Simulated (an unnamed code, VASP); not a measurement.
## Two plane-wave programs on InSb5

```
In Sb
1.0
     3.37698    0.00000    0.00000
     0.00000    3.37698    0.00000
     0.00000    0.00000   14.50345
In Sb
1 5
Cartesian
  1.6885 1.6885 0.0000
  1.6885 1.6885 4.8793
  1.6885 1.6885 9.6241
  0.0000 0.0000 2.5094
  0.0000 0.0000 11.9940
  0.0000 0.0000 7.2517
```

Change from the starting cell: species swapped into the Hf5Pb type (P4/mmm, No. 123).

Alike in both runs: task relaxation of cell and atoms; functional PBE; k mesh 12 × 12 × 4; occupations gaussian, width 0.1 eV; no spin polarisation.

|  | VASP | unnamed code |
| --- | --- | --- |
| version | VASP 6.6.1 | unnamed code |
| potentials or method | VASP PAW PBE potentials, release 64 (In_d, Sb), cutoff 600 eV | scalar-relativistic, plane waves, PAW |
| valence electrons in the cell | 38 | 88 |

|  | VASP | unnamed code | unnamed code less VASP |
| --- | --- | --- | --- |
| gap on the k mesh at the Fermi level, each at its own relaxed structure (eV) | none | none | - |
| relaxed volume (Å³/atom) | 28.20 | 28.26 | +0.060 |
| relaxed cell length with the largest relative difference (Å) | 16.930 | 16.966 | +0.0360 |

A gap of «none» marks a metal or a gap that the smearing closes. VASP's potentials hold 38 valence electrons a cell and the unnamed code's 88, so a difference there can come from the potentials and not from the codes.

Spin-orbit coupling is off throughout. Noted on VASP's run: too few bands were computed for a metal, which may touch its energy and stress.

Time and hardware:

|  | VASP | unnamed code |
| --- | --- | --- |
| wall time | not given | 13 min |
| run on | 1 core | 1 thread |
| processor | Intel Xeon Platinum 8488C (Sapphire Rapids) | Arm Neoverse V1 |
| launch command | `mpirun -np 1 vasp_std > vasp.out` | `dft run input.yaml --threads 1 --pin off --max-ram 2560MiB --backend cpu --events-out ev --progress --plain --runs-dir out` |

Each run was timed once on a host shared with other jobs, which can slow it. The unnamed code's time covers its whole relaxation, of 19 steps. The unnamed code was a development build.

Checking the settings:

There is a warning in the output of the VASP run above:

```
Your highest band is occupied at some k-points! Unless you are
performing a calculation for an insulator or semiconductor, without
unoccupied bands, you have included TOO FEW BANDS!! Please increase
the parameter NBANDS in file INCAR to ensure that the highest band
is unoccupied at all k-points. It is always recommended to include
a few unoccupied bands to accelerate the convergence of
molecular-dynamics runs (even for insulators or semiconductors),
since the presence of unoccupied bands improves wavefunction
prediction and helps to suppress 'band-crossings'.
```

With 23 bands the highest one wasn't always empty. A run without an empty band can't tell whether further states should be occupied, and if they should, its results are off.

So the calculation was run again with this line in the INCAR, all else as before:

```
NBANDS = 33
```

The warning no longer appears.

|  | first run | second run |
| --- | --- | --- |
| relaxed volume per atom (Å³) | 28.20 | 28.21 |
| relaxed length of the third cell vector (Å) | 16.930 | 16.927 |

Here the values hardly move, which could only be known by checking.

Both runs used VASP 6.6.1, the later one in a build with local bug fixes.
